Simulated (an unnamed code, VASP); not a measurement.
# TiW (W-Ti-Ti-W stack, (111) layers) in two plane-wave programs, part 2 of 2

Aim: how closely do two programs agree when they are given the same cell, functional and k mesh? Of the first pair: The structure shown is the start of the unnamed-code relaxation below; VASP solves that cell, so the two are compared at the walk's first step.

VASP 6.6.1 and the unnamed code.

So far. Step 3 (VASP: single point, PBEsol, start cell, pair 1): The run ends at a pressure of -5.62 GPa, with forces up to 0.75 eV/Å.

## 7. VASP: single point, PBEsol, relaxed cell, pair 2

Level of this step: PBEsol; plane waves and PAW (W, Ti_sv) (VASP).

The same cell, functional, mesh and smearing now go to VASP, with its own data sets.

The input, INCAR:

```
SYSTEM = TiW
PREC = Accurate
ENCUT = 520
EDIFF = 1E-06
NELM = 120
ISMEAR = 0
SIGMA = 0.1
LREAL = .FALSE.
ALGO = Normal
GGA = PS
NBANDS = 24
LASPH = .TRUE.
LORBIT = 11
LWAVE = .FALSE.
LCHARG = .FALSE.
ISIF = 2
LDIPOL = .TRUE.
IDIPOL = 3
DIPOL = 0.5 0.5 0.238
LVHAR = .TRUE.
GGA_COMPAT = .FALSE.
NELMDL = -8
KPAR = 2
```

The input, POSCAR:

```
TiW
1.0
    2.7227673356      0.0000026893      0.0000000000
   -1.3613859968      2.3579843365      0.0000000000
    0.0000000000      0.0000000000     38.1180212893
W Ti
2 2
Direct
    0.0000000000      0.0000000000      0.1438159308
    0.0000000000      0.0000000000      0.3325731730
    0.3333333333      0.6666666667      0.2071622178
    0.6666666667      0.3333333333      0.2692268860
```

The input, KPOINTS:

```
Automatic mesh
0
Gamma
9 9 1
0 0 0
```

Potentials, in the order of the species: W and Ti_sv (PBE family, release 64).

On the command line:

```sh
$ mpirun -np 2 vasp_std
```

Some long numbers in the logs are rounded to 6 decimals here.

The program printed:

```text
[banner, memory and clock lines left out]
running    2 mpi-ranks, on    1 nodes
[...]
[... a notice as in an earlier step ...]

 LDA part: xc-table for (Slater+PW92), standard interpolation
 POSCAR, INCAR and KPOINTS ok, starting setup
[...]
entering main loop
       N       E                     dE             d eps       ncg     rms          rms(c)
DAV:   1     0.301565038725E+03    0.30157E+03   -0.18275E+04   736   0.129E+03
DAV:   2    -0.320408450254E+01   -0.30477E+03   -0.29572E+03   704   0.363E+02
DAV:   3    -0.409402624088E+02   -0.37736E+02   -0.36951E+02  1096   0.110E+02
DAV:   4    -0.448878663464E+02   -0.39476E+01   -0.39248E+01   824   0.328E+01
[...]
DAV:  27    -0.410656377798E+02   -0.49647E-05   -0.25571E-07   448   0.401E-03    0.136E-03
DAV:  28    -0.410656389667E+02   -0.11870E-05   -0.80785E-08   432   0.161E-03    0.100E-03
DAV:  29    -0.410656392215E+02   -0.25479E-06   -0.19260E-08   416   0.105E-03
   1 F= -.41065639E+02 E0= -.41049948E+02  d E =-.313829E-01
```

Hardware: 2 MPI ranks of Intel Xeon Platinum 8375C at 2.90GHz (Ice Lake), shared host.

OUTCAR, selected parts (step 7):

```text
  Total       -0.6214291     -0.6214291     -0.2795799     -0.0000000     -0.0000000     -0.0000000
  in kB       -4.0683669     -4.0683669     -1.8303515     -0.0000000     -0.0000000     -0.0000000
  external PRESSURE =      -3.3223618 kB  Pullay stress =       0.0000000 kB

 POSITION                                       TOTAL-FORCE (eV/Angst)
 -----------------------------------------------------------------------------------
      0.00000      0.00000      5.48198         0.000000      0.000000      0.047352
      0.00000      0.00000     12.67703         0.000000     -0.000000     -0.047352
     -0.00000      1.57199      7.89661        -0.000000      0.000000     -0.035739
      1.36138      0.78600     10.26240         0.000000     -0.000000      0.035739
 -----------------------------------------------------------------------------------
    total drift:                               -0.000000     -0.000000     -0.000050

  FREE ENERGIE OF THE ION-ELECTRON SYSTEM (eV)
  ---------------------------------------------------
  free  energy   TOTEN  =       -41.0656392215 eV

  energy  without entropy=      -41.0342563584  energy(sigma->0) =      -41.04994779

[... 1 part as in an earlier step ...]

[... 2 further parts left out ...]
[key lines of the parts left out:]
E-fermi :  -1.9115
```

The run ends at a pressure of -0.33 GPa, with forces up to 0.047 eV/Å.

## 8. Differences

What differs besides the data sets and the points named for the pairs above, as far as they apply: the data sets hold 52 valence electrons in the unnamed code (on its PAW soft_1 files) and 36 in VASP. Total energies have different zeros and are not compared.

Forces (eV/Å; atoms numbered as in POSCAR):

```csv
atom,"unnamed code x, y, z","VASP x, y, z"
W1,"0.000, 0.000, -0.002","0.000, 0.000, 0.047"
W2,"0.000, 0.000, 0.002","0.000, 0.000, -0.047"
Ti3,"0.000, 0.000, -0.001","0.000, 0.000, -0.036"
Ti4,"0.000, 0.000, 0.001","0.000, 0.000, 0.036"
```

The forces differ by 25 meV/Å r.m.s., where the r.m.s. force is 0.001 eV/Å in the unnamed code and 0.024 eV/Å in VASP: the atoms lie near their places of rest in the unnamed code, so a percentage would say little (all taken over all components). Where the cell holds vacuum, a pressure given here is an average over it and none of the material.

## 9. The unnamed code: relaxation, PBEsol

The two programs are compared at the cell with which this relaxation starts, whose forces are those of its first step.

The structure compared here is the start of the unnamed-code relaxation; VASP solves that cell, so the two are compared at the walk's first step.

The input, input.yaml:

```yaml
crystal:
  lattice:
    - [2.7227673356, 2.6893e-06, 0.0]
    - [-1.3613859968, 2.3579843365, 0.0]
    - [0.0, 0.0, 38.1180212893]
  atoms:
    - { symbol: W, position: [0.0, 0.0, 0.1438159308] }
    - { symbol: Ti, position: [0.3333333333, 0.6666666667, 0.2071622178] }
    - { symbol: Ti, position: [0.6666666667, 0.3333333333, 0.269226886] }
    - { symbol: W, position: [0.0, 0.0, 0.332573173] }
  periodic: [true, true, false]
kpoints:
  mp_grid: { grid: [12, 12, 1] }
hamiltonian:
  xc: pbesol
  pseudopotentials: { kind: paw, paw: { folder: soft_1 }, xc_functional: pbe }
scf:
  occupations: { method: gaussian, width: 0.1 }
output:
  forces: true
  stress: true
  eigenvalues: true
relax:
  adjacent_minimum: "off"
  f_tol: 0.005
  max_steps: 80
  cell: { stress_2d_tol: 0.02 }
```

On the command line:

```sh
$ dft run input.yaml --threads 4 --pin off --max-ram 12288MiB --backend cpu --events-out ev --progress --plain --runs-dir out
```

The program printed:

```text
[...]
Crystal: 4 atoms, lattice volume = 244.727 Å³
Basis set: ecut = 420 eV, 4825 PW (Γ), exchange–correlation on 40×40×512 points (8 copies of the dense FFT grid, shifted against one another)
Bands: 32, of which v1, the nominal top of the filled ones, is band 26 counted from 1 (25 counted from 0)
Symmetry: 12 space group operations
[...]
k-points: 19 of 144
[...]
--- Relaxed structure (5 steps of the walk, 5 accepted, 1 SCFs on fresh bases) ---
[...]
cell:  # Å, volume = 245.2102 Å³
    - [2.725454, 2.6919519506321583e-6, 0]
    - [-1.362729, 2.360311, 0]
    - [0, 0, 38.1180212893]
  atoms:
    - { symbol: W, position: [0, 0, 0.143900] }
    - { symbol: Ti, position: [0.333333, 0.666667, 0.207101] }
    - { symbol: Ti, position: [0.666667, 0.333333, 0.269288] }
    - { symbol: W, position: [0, 0, 0.332489] }
[key lines of the parts left out:]
SCF converged after 7 iterations
Free energy (F): -25459.635336 eV
Fermi energy:    -5.420753 eV
P = ½ c Tr σ = 0.0020 N/m
```

It took 26 s on 4 threads of Arm Neoverse V1, shared host; peak memory 0.67 GiB.

## 10. VASP: single point, PBEsol, start cell, pair 3

The same cell, functional, mesh and smearing now go to VASP, with its own data sets.

INCAR is that of step 7.

The input, POSCAR:

```
TiW
1.0
    2.7227670000      0.0000030000      0.0000000000
   -1.3613860000      2.3579840000      0.0000000000
    0.0000000000      0.0000000000     38.1180210000
W Ti
2 2
Direct
    0.0000000000      0.0000000000      0.1438159394
    0.0000000000      0.0000000000      0.3325731680
    0.3333333333      0.6666666667      0.2071622239
    0.6666666667      0.3333333333      0.2692268835
```

The input, KPOINTS:

```
Automatic mesh
0
Gamma
12 12 1
0 0 0
```

On the command line:

```sh
$ mpirun -np 2 vasp_std
```

The program printed:

```text
[... set-up lines as in an earlier step ...]
 entering main loop
       N       E                     dE             d eps       ncg     rms          rms(c)
DAV:   1     0.305861335791E+03    0.30586E+03   -0.18030E+04  1152   0.129E+03
DAV:   2    -0.270688786300E+01   -0.30857E+03   -0.29901E+03  1080   0.365E+02
DAV:   3    -0.406121972370E+02   -0.37905E+02   -0.37021E+02  1728   0.112E+02
DAV:   4    -0.449006891803E+02   -0.42885E+01   -0.42650E+01  1376   0.335E+01
[...]
DAV:  26    -0.410731249757E+02   -0.14680E-04   -0.17399E-06   864   0.108E-02    0.397E-03
DAV:  27    -0.410731259985E+02   -0.10228E-05   -0.35420E-07   696   0.633E-03    0.167E-03
DAV:  28    -0.410731260932E+02   -0.94718E-07   -0.48042E-08   696   0.144E-03
   1 F= -.41073126E+02 E0= -.41054880E+02  d E =-.364914E-01
```

OUTCAR, selected parts (step 10):

```text
  Total       -0.4673089     -0.4673089     -0.3026146     -0.0000000      0.0000000     -0.0000000
  in kB       -3.0593748     -3.0593751     -1.9811552     -0.0000001      0.0000000     -0.0000000
  external PRESSURE =      -2.6999684 kB  Pullay stress =       0.0000000 kB

 POSITION                                       TOTAL-FORCE (eV/Angst)
 -----------------------------------------------------------------------------------
      0.00000      0.00000      5.48198        -0.000000     -0.000000      0.063226
      0.00000      0.00000     12.67703         0.000000      0.000000     -0.063226
     -0.00000      1.57199      7.89661        -0.000000      0.000000     -0.072119
      1.36138      0.78600     10.26240         0.000000      0.000000      0.072119
 -----------------------------------------------------------------------------------
    total drift:                               -0.000000     -0.000000     -0.000087

  FREE ENERGIE OF THE ION-ELECTRON SYSTEM (eV)
  ---------------------------------------------------
  free  energy   TOTEN  =       -41.0731260932 eV

  energy  without entropy=      -41.0366346589  energy(sigma->0) =      -41.05488038

[... 3 further parts left out ...]
[key lines of the parts left out:]
E-fermi :  -1.8991
```

The run ends at a pressure of -0.27 GPa, with forces up to 0.072 eV/Å.

## 11. Side by side

What differs besides the data sets and the points named for the pairs above, as far as they apply: the data sets hold 52 valence electrons in the unnamed code (on its PAW soft_1 files) and 36 in VASP. Total energies have different zeros and are not compared.

Forces (eV/Å; atoms numbered as in POSCAR):

```csv
atom,"unnamed code x, y, z","VASP x, y, z"
W1,"0.000, 0.000, 0.017","0.000, 0.000, 0.063"
W2,"0.000, 0.000, -0.017","0.000, 0.000, -0.063"
Ti3,"0.000, 0.000, -0.043","0.000, 0.000, -0.072"
Ti4,"0.000, 0.000, 0.043","0.000, 0.000, 0.072"
```

The forces differ by 22 meV/Å r.m.s., which is 57.0 % of the r.m.s. force of 0.039 eV/Å (both taken over all components). Where the cell holds vacuum, a pressure given here is an average over it and none of the material.

## 12. Outcome

| Property | Result |
| --- | --- |
| r.m.s. force difference (single point, PBEsol, start cell, pair 1) | 10 % of the r.m.s. force |
| r.m.s. force difference (single point, PBEsol, relaxed cell, pair 2) | 25 meV/Å |
| r.m.s. force difference (single point, PBEsol, start cell, pair 3) | 22 meV/Å |

What this shows: The r.m.s. force difference is 10 % of the r.m.s. force (single point, PBEsol, start cell, pair 1), beyond the 3 % picked in this series as the mark of a large difference. The data sets hold unlike numbers of valence electrons (52 in the unnamed code and 36 in VASP), so part of the differences may come from the potentials. Single point, PBEsol, start cell, pair 1, VASP with the data sets W_sv and Ti_sv and a cutoff of 400 eV: r.m.s. force difference goes from 32 to 1.7 meV/Å. What causes the difference of the single point, PBEsol, relaxed cell, pair 2 pair stays open here. What causes the difference of the single point, PBEsol, start cell, pair 3 pair stays open here. 2 further pairs of this series are not shown here. How closely two codes agree says nothing of how well the functional describes the real material.

[Lines on the potential files, build, host, timing and source positions are cut from VASP's logs without a mark.]

[Logs are printed without paths, hosts, clocks, repeated set-up lines and the standing remarks that a program may print on its own settings, such as how far it seeks lower states.]

[Hosts, paths, dates, database ids (printed as entryN), source tags and the programs' standing remarks are cut or masked in the printed files.]
